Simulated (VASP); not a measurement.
# Al4In (I-43m) in VASP: a series of runs

Al4In is run at these levels: PBE; tasks: single point, relaxation of cell and atoms.

Everything below comes from runs of VASP 6.6.1. Logs are shortened: lines on timing, memory, paths and dates and some standing lists are left out, and cuts for length are marked.

### Step 1. The cell of the first run

It takes space group I-43m (No. 217, cubic). The conventional cell has a = 6.049 Å, b = 6.049 Å, c = 6.049 Å, α = 90.00°, β = 90.00°, γ = 90.00°. Within 2.4 Å of Al (site symmetry 3m) lie 1 In at 1.83 Å. Within 2.4 Å of In (site symmetry -43m) lie 4 Al at 1.83 Å.

### Step 2. Single point, PBE

File INCAR:

```
SYSTEM = Al4In
  PREC = Accurate
  ENCUT = 520
  EDIFF = 1E-7
  ISMEAR = 0
  SIGMA = 0.1
  LREAL = .False.
  LASPH = .True.
  NELM = 100
  ALGO = Normal
  ISIF = 2
  LWAVE = .False.
  LCHARG = .True.
  GGA = PE
  LELF = .True.
  LVHAR = .True.
  NBANDS = 20
```

File KPOINTS:

```
Automatic mesh
0
Gamma
  4 4 4
  0 0 0
```

File POSCAR:

```
Al4In
1.0
   -3.0242834000      3.0242834000      3.0242834000
    3.0242834000     -3.0242834000      3.0242834000
    3.0242834000      3.0242834000     -3.0242834000
Al In
4 1
Direct
    0.3495999900      0.3495999900      0.3495999900
    0.6504000100      0.0000000000      0.0000000000
    0.0000000000      0.0000000000      0.6504000100
    0.0000000000      0.6504000100      0.0000000000
    0.0000000000      0.0000000000      0.0000000000
```

Potentials or basis: VASP PAW PBE potentials, release 64 (Al, In_d).

On the command line:

```bash
$ cat potpaw_PBE.64/Al/POTCAR potpaw_PBE.64/In_d/POTCAR > POTCAR
$ mpirun -np 1 vasp_std > vasp.out
```

OUTCAR:

```text
SYSTEM = Al4In
   PREC = Accurate
   ENCUT = 520
   EDIFF = 1E-7
   ISMEAR = 0
   LREAL = .False.
   LASPH = .True.
   NELM = 100
   ISIF = 2
   GGA = PE

 ion  position               nearest neighbor table
   1  0.350  0.350  0.350-   5 1.83   4 2.99   2 2.99   3 2.99   3 3.29   4 3.29   3 3.29   4 3.29
                             2 3.29   2 3.29   5 3.41
   2  0.650  0.000  0.000-   5 1.83   1 2.99   4 2.99   3 2.99   4 3.29   3 3.29   1 3.29   1 3.29
                             3 3.29   4 3.29   5 3.41
   3  0.000  0.000  0.650-   5 1.83   2 2.99   4 2.99   1 2.99   4 3.29   2 3.29   1 3.29   2 3.29
                             4 3.29   1 3.29   5 3.41
   4  0.000  0.650  0.000-   5 1.83   1 2.99   3 2.99   2 2.99   2 3.29   3 3.29   1 3.29   2 3.29
                             3 3.29   1 3.29   5 3.41
   5  0.000  0.000  0.000-   1 1.83   2 1.83   3 1.83   4 1.83   4 3.41   3 3.41   2 3.41   1 3.41

 -----------------------------------------------------------------------------
|                                                                             |
|           W    W    AA    RRRRR   N    N  II  N    N   GGGG   !!!           |
|           W    W   A  A   R    R  NN   N  II  NN   N  G    G  !!!           |
|           W    W  A    A  R    R  N N  N  II  N N  N  G       !!!           |
|           W WW W  AAAAAA  RRRRR   N  N N  II  N  N N  G  GGG   !            |
|           WW  WW  A    A  R   R   N   NN  II  N   NN  G    G                |
|           W    W  A    A  R    R  N    N  II  N    N   GGGG   !!!           |
|                                                                             |
|     The distance between some ions is very small. Please check the          |
|     nearest-neighbor list in the OUTCAR file.                               |
|     I HOPE YOU KNOW WHAT YOU ARE DOING!                                     |
|                                                                             |
 -----------------------------------------------------------------------------

  LATTYP: Found a body centered cubic cell.
 ALAT       =     6.0485668000

  Lattice vectors:

 A1 = (  -3.0242834000,   3.0242834000,   3.0242834000)
 A2 = (   3.0242834000,  -3.0242834000,   3.0242834000)
 A3 = (   3.0242834000,   3.0242834000,  -3.0242834000)

Analysis of symmetry for initial positions (statically):
=====================================================================
 Subroutine PRICEL returns:
 Original cell was already a primitive cell.

 Routine SETGRP: Setting up the symmetry group for a
 body centered cubic supercell.

 Subroutine GETGRP returns: Found 24 space group operations
 (whereof 24 operations were pure point group operations)
 out of a pool of 48 trial point group operations.

The static configuration has the point symmetry T_d .

Analysis of symmetry for dynamics (positions and initial velocities):
=====================================================================
 Subroutine PRICEL returns:
 Original cell was already a primitive cell.

 Routine SETGRP: Setting up the symmetry group for a
 body centered cubic supercell.

 Subroutine GETGRP returns: Found 24 space group operations
 (whereof 24 operations were pure point group operations)
 out of a pool of 48 trial point group operations.

The dynamic configuration has the point symmetry T_d .

 Subroutine INISYM returns: Found 24 space group operations
 (whereof 24 operations are pure point group operations),
 and found     1 'primitive' translations

----------------------------------------------------------------------------------------

                                     Primitive cell

  volume of cell :     110.6439

  direct lattice vectors                    reciprocal lattice vectors
    -3.024283400  3.024283400  3.024283400     0.000000000  0.165328421  0.165328421
     3.024283400 -3.024283400  3.024283400     0.165328421  0.000000000  0.165328421
     3.024283400  3.024283400 -3.024283400     0.165328421  0.165328421  0.000000000

  length of vectors
     5.238212505  5.238212505  5.238212505     0.233809696  0.233809696  0.233809696

  position of ions in fractional coordinates (direct lattice)
     0.349599990  0.349599990  0.349599990
     0.650400010  0.000000000  0.000000000
     0.000000000  0.000000000  0.650400010
     0.000000000  0.650400010  0.000000000
     0.000000000  0.000000000  0.000000000

  ion indices of the primitive-cell ions
   primitive index   ion index
                 1           1
                 2           2
                 3           3
                 4           4
                 5           5

----------------------------------------------------------------------------------------

 KPOINTS: Automatic mesh

Automatic generation of k-mesh.
 Grid dimensions read from file:
 generate k-points for:    4    4    4

 Generating k-lattice:

  Cartesian coordinates                     Fractional coordinates (reciprocal lattice)
     0.000000000  0.041332105  0.041332105     0.250000000  0.000000000  0.000000000
     0.041332105  0.000000000  0.041332105     0.000000000  0.250000000  0.000000000
     0.041332105  0.041332105  0.000000000     0.000000000  0.000000000  0.250000000

  Length of vectors
     0.058452424  0.058452424  0.058452424

  Shift w.r.t. Gamma in fractional coordinates (k-lattice)
     0.000000000  0.000000000  0.000000000

 Subroutine IBZKPT returns following result:
 ===========================================

 Found      8 irreducible k-points:

 Following reciprocal coordinates:
            Coordinates               Weight
  0.000000  0.000000  0.000000      1.000000
  0.250000  0.000000  0.000000     12.000000
  0.500000  0.000000  0.000000      6.000000
  0.250000  0.250000  0.000000     24.000000
  0.250000  0.250000  0.250000      2.000000
 -0.250000  0.250000  0.250000      6.000000
  0.500000  0.500000  0.250000     12.000000
  0.500000  0.500000  0.500000      1.000000
   k-points           NKPTS =      8   k-points in BZ     NKDIM =      8   number of bands    NBANDS=     20
   number of dos      NEDOS =    301   number of ions     NIONS =      5
   total plane-waves  NPLWV =  64000
   dimension x,y,z NGX =    40 NGY =   40 NGZ =   40
   dimension x,y,z NGXF=    80 NGYF=   80 NGZF=   80
   ions per type =               4   1
   NGX,Y,Z   is equivalent  to a cutoff of  12.69, 12.69, 12.69 a.u.
   NGXF,Y,Z  is equivalent  to a cutoff of  25.39, 25.39, 25.39 a.u.
 SYSTEM =  Al4In
   PREC   = accura    normal or accurate (medium, high low for compatibility)
   ISTART =      0    job   : 0-new  1-cont  2-samecut
   ICHARG =      2    charge: 1-file 2-atom 10-const
   ISPIN  =      1    spin polarized calculation?
   LNONCOLLINEAR =      F non collinear calculations
   LSORBIT =      F    spin-orbit coupling
   LASPH  =      T    aspherical Exc in radial PAW
   ENCUT  =  520.0 eV  38.22 Ry    6.18 a.u.   9.74  9.74  9.74*2*pi/ulx,y,z
   NELM   =    100;   NELMIN=  2; NELMDL= -5     # of ELM steps
   EDIFF  = 0.1E-06   stopping-criterion for ELM
   LREAL  =      F    real-space projection
   EDIFFG = 0.1E-05   stopping-criterion for IOM
   NSW    =      0    number of steps for IOM
   IBRION =     -1    ionic relax: 0-MD 1-quasi-New 2-CG
   NFREE  =      0    steps in history (QN), initial steepest desc. (CG)
   ISIF   =      2    stress and relaxation
   ISYM   =      2    0-nonsym 1-usesym 2-fastsym
   POTIM  = 0.5000    time-step for ionic-motion
   TEBEG  =    0.0;   TEEND  =   0.0 temperature during run
   PSTRESS=    0.0 pullay stress
   NELECT =      25.0000    total number of electrons
   NUPDOWN=      -1.0000    fix difference up-down
   EMIN   =  10.00;   EMAX   =-10.00  energy-range for DOS
   EFERMI =   0.00;   METHOD = LEGACY
   ISMEAR =     0;   SIGMA  =   0.10  broadening in eV -4-tet -1-fermi 0-gaus
   EFERMI_NEDOS =   21; number of points for ismear=-14 and -15
   IALGO  =     38    algorithm
   IMIX   =      4    mixing-type and parameters
     AMIX     =   0.40;   BMIX     =  1.00
     AMIX_MAG =   1.60;   BMIX_MAG =  1.00
  volume/ion in A,a.u.               =      22.13       149.33
  Fermi-wavevector in a.u.,A,eV,Ry     =   0.997116  1.884276 13.527461  0.994240
  Thomas-Fermi vector in A             =   2.129250
   LORBIT       =      0    0 simple, 1 ext, 2 COOP (PROOUT), +10 PAW based schemes
   GGA     = PE    functional components
   LHFCALC =     F    Hartree Fock is set to
   AEXX    =    0.0000 exact exchange contribution
   IVDW    =     0    specifies the selected vdW correction
   LEPSILON=     F    determine dielectric tensor
   LRPA    =     F    only Hartree local field effects (RPA)
 non-spin polarized calculation
 Gauss-broadening in eV      SIGMA  =   0.10
  energy-cutoff  :      520.00
  volume of cell :      110.64
 maximum number of plane-waves:      3043
 NGX is ok and might be reduce to    40
   NGX = 19   NGY = 19   NGZ = 19

 number of electron      25.0000008 magnetization

 Free energy of the ion-electron system (eV)
  ---------------------------------------------------
  ext. energy  EPLUGINS =         0.00000000
  ---------------------------------------------------
  free energy    TOTEN  =         8.21866084 eV

  energy without entropy =        8.25068999  energy(sigma->0) =        8.23467542

 E-fermi :   6.0676     XC(G=0):  -9.1699

 val. band max:        5.7704565091   @ k =   0.2500   0.2500   0.2500
 cond. band min:       6.1014510103   @ k =   0.2500   0.2500   0.0000
 fundamental gap:      0.3309945012
 Fermi energy:         6.0675602332

 k-point     1 :       0.0000    0.0000    0.0000
  band No.  band energies     occupation
      1     -13.4097      2.00000
      2     -13.4097      2.00000
      3     -13.4096      2.00000
      4     -13.0726      2.00000
      5     -13.0726      2.00000
      6      -5.6533      2.00000
[... 12 lines left out ...]
     19      12.1253      0.00000
     20      12.1253      0.00000

 k-point     2 :       0.2500    0.0000    0.0000
  band No.  band energies     occupation
      1     -13.4099      2.00000
      2     -13.4068      2.00000
      3     -13.4034      2.00000
      4     -13.0728      2.00000
      5     -13.0725      2.00000
      6      -5.4011      2.00000
[... 12 lines left out ...]
     19      10.0384      0.00000
     20      10.4342      0.00000

 k-point     3 :       0.5000    0.0000    0.0000
  band No.  band energies     occupation
      1     -13.4101      2.00000
      2     -13.4040      2.00000
      3     -13.3972      2.00000
      4     -13.0732      2.00000
      5     -13.0724      2.00000
      6      -5.0816      2.00000
[... 12 lines left out ...]
     19      10.1546      0.00000
     20      10.7668      0.00000

 k-point     4 :       0.2500    0.2500    0.0000
  band No.  band energies     occupation
      1     -13.4083      2.00000
      2     -13.4038      2.00000
      3     -13.3992      2.00000
      4     -13.0730      2.00000
      5     -13.0726      2.00000
      6      -5.0900      2.00000
[... 12 lines left out ...]
     19      10.1641      0.00000
     20      11.2130      0.00000

 k-point     5 :       0.2500    0.2500    0.2500
  band No.  band energies     occupation
      1     -13.4039      2.00000
      2     -13.4039      2.00000
      3     -13.4039      2.00000
      4     -13.0724      2.00000
      5     -13.0724      2.00000
      6      -5.0149      2.00000
[... 12 lines left out ...]
     19       9.6714      0.00000
     20       9.6714      0.00000

 k-point     6 :      -0.2500    0.2500    0.2500
  band No.  band energies     occupation
      1     -13.4037      2.00000
      2     -13.4037      2.00000
      3     -13.4035      2.00000
      4     -13.0736      2.00000
      5     -13.0728      2.00000
      6      -5.1737      2.00000
[... 12 lines left out ...]
     19      10.9824      0.00000
     20      12.2295      0.00000

 k-point     7 :       0.5000    0.5000    0.2500
  band No.  band energies     occupation
      1     -13.4038      2.00000
      2     -13.4007      2.00000
      3     -13.3973      2.00000
      4     -13.0739      2.00000
      5     -13.0735      2.00000
      6      -4.8943      2.00000
[... 12 lines left out ...]
     19      11.3502      0.00000
     20      11.6583      0.00000

 k-point     8 :       0.5000    0.5000    0.5000
  band No.  band energies     occupation
      1     -13.3974      2.00000
      2     -13.3974      2.00000
      3     -13.3974      2.00000
      4     -13.0747      2.00000
      5     -13.0747      2.00000
      6      -4.6741      2.00000
[... 12 lines left out ...]
     19      10.9691      0.00000
     20      13.2821      0.00000

------------------------ aborting loop because EDIFF is reached ----------------------------------------

  FORCE on cell =-STRESS in cart. coord.  units (eV):
  Direction    XX          YY          ZZ          XY          YZ          ZX
  --------------------------------------------------------------------------------------
  -------------------------------------------------------------------------------------
  Total       47.5515657     47.5515657     47.5515657      0.0000000     -0.0000000      0.0000000
  in kB      688.5697753    688.5697753    688.5697753      0.0000000     -0.0000000      0.0000000
  external PRESSURE =     688.5697753 kB  Pullay stress =       0.0000000 kB

 VOLUME and BASIS-vectors are now :
 -----------------------------------------------------------------------------
  energy-cutoff  :      520.00
  volume of cell :      110.64
      direct lattice vectors                 reciprocal lattice vectors
    -3.024283400  3.024283400  3.024283400     0.000000000  0.165328421  0.165328421
     3.024283400 -3.024283400  3.024283400     0.165328421  0.000000000  0.165328421
     3.024283400  3.024283400 -3.024283400     0.165328421  0.165328421  0.000000000

 POSITION                                       TOTAL-FORCE (eV/Angst)
 -----------------------------------------------------------------------------------
      1.05729      1.05729      1.05729        12.004878     12.004878     12.004878
     -1.96699      1.96699      1.96699        12.004878    -12.004878    -12.004878
      1.96699      1.96699     -1.96699       -12.004878    -12.004878     12.004878
      1.96699     -1.96699      1.96699       -12.004878     12.004878    -12.004878
      0.00000      0.00000      0.00000         0.000000     -0.000000     -0.000000
 -----------------------------------------------------------------------------------
    total drift:                                0.000001      0.000001      0.000001

  FREE ENERGIE OF THE ION-ELECTRON SYSTEM (eV)
  ---------------------------------------------------
  free  energy   TOTEN  =         8.2186608388 eV

  energy  without entropy=        8.2506899945  energy(sigma->0) =        8.23467542
```

Wall time 50 s (1 thread of AMD EPYC 7R13, shared host); peak memory 0.2 GiB.

What came out:

| Quantity | Value |
| --- | --- |
| Free energy | 8.2187 eV |
| Pressure | 68.9 GPa |
| Largest force | 20.793 eV/Å |

Forces on the atoms (eV/Å):
```
Al   12.005  12.005  12.005
Al   12.005 -12.005 -12.005
Al  -12.005 -12.005  12.005
Al  -12.005  12.005 -12.005
In    0.000   0.000   0.000
```

Caveat: the k points lie up to 0.37 Å⁻¹ apart; spin-orbit coupling is left out, which moves the levels of the heavy elements; forces of over 1 eV/Å act on the atoms, so gaps and moduli don't describe the material at rest.

### Step 3. Relaxation of cell and atoms, PBE

File INCAR:

```
SYSTEM = Al4In
ALGO = Normal
EDIFF = 1E-6
EDIFFG = -0.04
ENCUT = 600
GGA = PE
IBRION = 2
ISIF = 3
ISMEAR = 0
LASPH = .True.
LCHARG = .False.
LREAL = .False.
LWAVE = .False.
NELM = 80
NSW = 90
PREC = Accurate
SIGMA = 0.1
```

File KPOINTS:

```
k-points
0
Gamma
  4 4 4
  0 0 0
```

POSCAR is that of step 2.

Potentials or basis: VASP PAW PBE potentials, release 64 (Al, In_d).

On the command line:

```bash
$ cat potpaw_PBE.64/Al/POTCAR potpaw_PBE.64/In_d/POTCAR > POTCAR
$ mpirun -np 1 vasp_std > vasp.out
```

OUTCAR:

```text
SYSTEM = Al4In
   EDIFF = 1E-6
   EDIFFG = -0.04
   ENCUT = 600
   GGA = PE
   IBRION = 2
   ISIF = 3
   ISMEAR = 0
   LASPH = .True.
   LREAL = .False.
   NELM = 80
   NSW = 90
   PREC = Accurate

 ion  position               nearest neighbor table
   1  0.350  0.350  0.350-   5 1.83   4 2.99   2 2.99   3 2.99   3 3.29   4 3.29   3 3.29   4 3.29
                             2 3.29   2 3.29   5 3.41
   2  0.650  0.000  0.000-   5 1.83   1 2.99   4 2.99   3 2.99   4 3.29   3 3.29   1 3.29   1 3.29
                             3 3.29   4 3.29   5 3.41
   3  0.000  0.000  0.650-   5 1.83   2 2.99   4 2.99   1 2.99   4 3.29   2 3.29   1 3.29   2 3.29
                             4 3.29   1 3.29   5 3.41
   4  0.000  0.650  0.000-   5 1.83   1 2.99   3 2.99   2 2.99   2 3.29   3 3.29   1 3.29   2 3.29
                             3 3.29   1 3.29   5 3.41
   5  0.000  0.000  0.000-   1 1.83   2 1.83   3 1.83   4 1.83   4 3.41   3 3.41   2 3.41   1 3.41

 -----------------------------------------------------------------------------
[... 768 lines left out ...]
      6       0.1165      2.00000
[... 8 lines left out ...]
     15      13.1821      0.00000
     16      13.1821      0.00000

[... ionic steps 4 to 19 ...]

--------------------------------------- Ionic step       20  -------------------------------------------

 number of electron      25.0000004 magnetization

------------------------ aborting loop because EDIFF is reached ----------------------------------------
[... 73 lines left out ...]
--------------------------------------- Ionic step       22  -------------------------------------------

 number of electron      25.0000004 magnetization

 Free energy of the ion-electron system (eV)
  ---------------------------------------------------
  ext. energy  EPLUGINS =         0.00000000
  ---------------------------------------------------
  free energy    TOTEN  =       -14.07617434 eV

  energy without entropy =      -14.04318974  energy(sigma->0) =      -14.05968204

 E-fermi :   4.9243     XC(G=0):  -9.0026

 val. band max:        4.7738390661   @ k =   0.2500   0.2500   0.0000
 cond. band min:       4.9319820076   @ k =   0.2500   0.0000   0.0000
 fundamental gap:      0.1581429415
 Fermi energy:         4.9242568160
[... 182 lines left out ...]
  FREE ENERGIE OF THE ION-ELECTRON SYSTEM (eV)
  ---------------------------------------------------
  free  energy   TOTEN  =       -14.0761743387 eV

  energy  without entropy=      -14.0431897449  energy(sigma->0) =      -14.05968204

 reached required accuracy - stopping structural energy minimisation
```

Run time: 13 min. Hardware: 1 thread of AMD EPYC 7R13, shared host; peak memory 0.24 GiB.

What came out:

| Item | Value |
| --- | --- |
| Free energy | -14.0762 eV |
| Relaxed volume | 24.54 Å³/atom |
| Relaxed cell | a = 5.422 Å, b = 5.422 Å, c = 5.422 Å, α = 109.47°, β = 109.47°, γ = 109.47° |
| Space group after relaxing (to 0.05 Å) | Im-3m (No. 229) |
| Energy gained by relaxing | 4458.7 meV/atom |
| Ionic steps | 22 |
| Pressure after relaxing | 0.0 GPa |

Step by step:
```tsv
step	energy change (eV)	largest force (eV/Å)	pressure (GPa)	volume (Å³)
1	0.0000	20.7923	68.87	110.64
2	-16.4109	0.2337	-3.15	343.58
3	-16.7105	0.1920	-3.39	326.65
4	-17.0301	0.1493	-3.69	310.44
5	-20.3475	0.2233	-5.07	193.70
6	-20.4183	2.0808	1.21	148.32
7	-20.7959	0.6589	-3.83	173.08
8	-20.8290	1.0645	-2.56	162.97
9	-20.8363	0.9783	-2.81	164.81
10	-21.1930	1.0494	-2.39	153.81
11	-22.0057	1.1013	0.64	123.77
12	-16.0459	3.2807	61.46	75.95
13	-21.8339	1.4577	2.21	120.57
14	-21.3216	0.6768	15.53	98.21
15	-21.8416	1.4476	3.86	115.66
16	-22.0707	0.8839	3.57	114.34
17	-22.1774	0.0819	3.94	112.55
18	-22.2611	0.0790	1.89	117.26
19	-22.2920	0.0755	0.21	122.08
20	-22.2924	0.0750	0.01	122.72
21	-22.2930	0.0561	0.01	122.72
22	-22.2937	0.0001	0.01	122.71
```

Final structure:
```xyz
5
Lattice="-3.1305 3.1305 3.1305 3.1305 -3.1305 3.1305 3.1305 3.1305 -3.1305" Properties=species:S:1:pos:R:3 pbc="T T T"
Al    1.5652    1.5652    1.5652
Al   -1.5652    1.5652    1.5652
Al    1.5652    1.5652   -1.5652
Al    4.6957    1.5652   -1.5652
In    0.0000    0.0000    0.0000
```

Caveat: the k points lie up to 0.35 Å⁻¹ apart in the final cell; the bands computed are all filled at some k points, so no gap is given; spin-orbit coupling is left out, which moves the levels of the heavy elements.

Follow-up:

The output of one of the VASP runs behind these results (Al4In, PBE, 4×4×4 mesh) holds a warning:

```
Your highest band is occupied at some k-points! Unless you are
performing a calculation for an insulator or semiconductor, without
unoccupied bands, you have included TOO FEW BANDS!! Please increase
the parameter NBANDS in file INCAR to ensure that the highest band
is unoccupied at all k-points. It is always recommended to include
a few unoccupied bands to accelerate the convergence of
molecular-dynamics runs (even for insulators or semiconductors),
since the presence of unoccupied bands improves wavefunction
prediction and helps to suppress 'band-crossings'.
```

With 16 bands the highest one wasn't always empty. A run without an empty band can't tell whether further states should be occupied, and if they should, its results are off.

So the calculation was run again with this line in the INCAR, and nothing else changed:

```
NBANDS = 23
```

The warning no longer appears.

|  | first run | second run |
| --- | --- | --- |
| energy per atom, σ → 0 (eV) | -2.8119 | -2.8119 |
| relaxed volume per atom (Å³) | 24.54 | 24.55 |
| relaxed length of the first cell vector (Å) | 5.422 | 5.422 |

Here the values hardly move, which could only be known by checking.

Both runs used VASP 6.6.1, the later one in a build with local bug fixes. The second took 6.6 min on one core of an Intel Xeon 6975P-C, on a shared host.
